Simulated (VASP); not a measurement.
Set up this calculation in VASP 6.6.1, as the native input.

```
Task                   : dielectric tensor
Functional             : r2SCAN
Potentials or basis    : VASP PAW PBE potentials, release 64 (Te, Pb_d)
Cutoff                 : 520 eV
k mesh                 : 6 × 6 × 6
Occupations            : gaussian, width 0.01 eV
Spin                   : no spin polarisation
Dipole correction      : no
Further INCAR settings : ALGO = Normal; EDIFF = 1e-08
```

The structure of TePb lies in POSCAR:

```
TePb
1.0
    0.0000000000      3.2678555438      3.2678555438
    3.2678555438      0.0000000000      3.2678555438
    3.2678555438      3.2678555438      0.0000000000
Te Pb
1 1
Direct
    0.5000000000      0.5000000000      0.5000000000
    0.0000000000      0.0000000000      0.0000000000
```

The input as run:

INCAR

```
SYSTEM = TePb
ALGO = Normal
EDIFF = 1E-8
ENCUT = 520
ISIF = 2
ISMEAR = 0
LASPH = .TRUE.
LCALCEPS = .TRUE.
LCHARG = .FALSE.
LMIXTAU = .TRUE.
LREAL = .FALSE.
LWAVE = .FALSE.
METAGGA = R2SCAN
NELM = 100
PREC = Accurate
SIGMA = 0.01
```

KPOINTS

```
k-points
0
G
  6 6 6
  0 0 0
```

Potentials or basis: VASP PAW PBE potentials, release 64 (Te, Pb_d).

Run with:

```console
$ cat potpaw_PBE.64/Te/POTCAR potpaw_PBE.64/Pb_d/POTCAR > POTCAR
$ mpirun -np 1 vasp_std > vasp.out
```

Results of the run:

* Band gap on the k mesh: 1.09 eV
* Electronic dielectric tensor (diagonal): 21.97
* Born charges (mean of the diagonal): Te -5.65; Pb +5.65 e

Caveat: spin-orbit coupling is left out, which moves the levels of the heavy elements.

Run time: 36 min on 1 thread of Intel(R) Xeon(R) 6975P-C (Granite Rapids), with other jobs on the host, peak memory 0.45 GiB.

Checking the settings:

The output of the VASP run above holds a warning:

```
One or more components of EFIELD_PEAD are too large for comfort. In
all probability, you are too near to the onset of Zener tunneling.
Possible SOLUTIONS:
) Choose a smaller electric field.
) Use a less dense grid of k-points.
```

The finite field is too strong for this gap and k mesh. Near the onset of Zener tunnelling the polarised state is no longer stable, and the response needn't be linear. A weaker field also needs a tight EDIFF, as the signal shrinks with it.

The run was repeated with this line in the INCAR, all else as before:

```
EFIELD_PEAD = 0.002 0.002 0.002
```

The warning no longer appears.

|  | first run | second run |
| --- | --- | --- |
| electronic dielectric constant, mean of the diagonal | 21.97 | 21.94 |
| largest Born charge in size, mean of the diagonal (e) | 5.65 | 5.69 |

With the change the largest Born charge rises by 0.04 e. The weaker field's signal is nearer the noise of the electronic convergence, so the difference is a guide to the uncertainty rather than a correction.

Both runs used VASP 6.6.1, the later one in a build with local bug fixes that don't change this comparison. The second took 20 min on one core of an Intel Xeon 6975P-C, on a shared host.
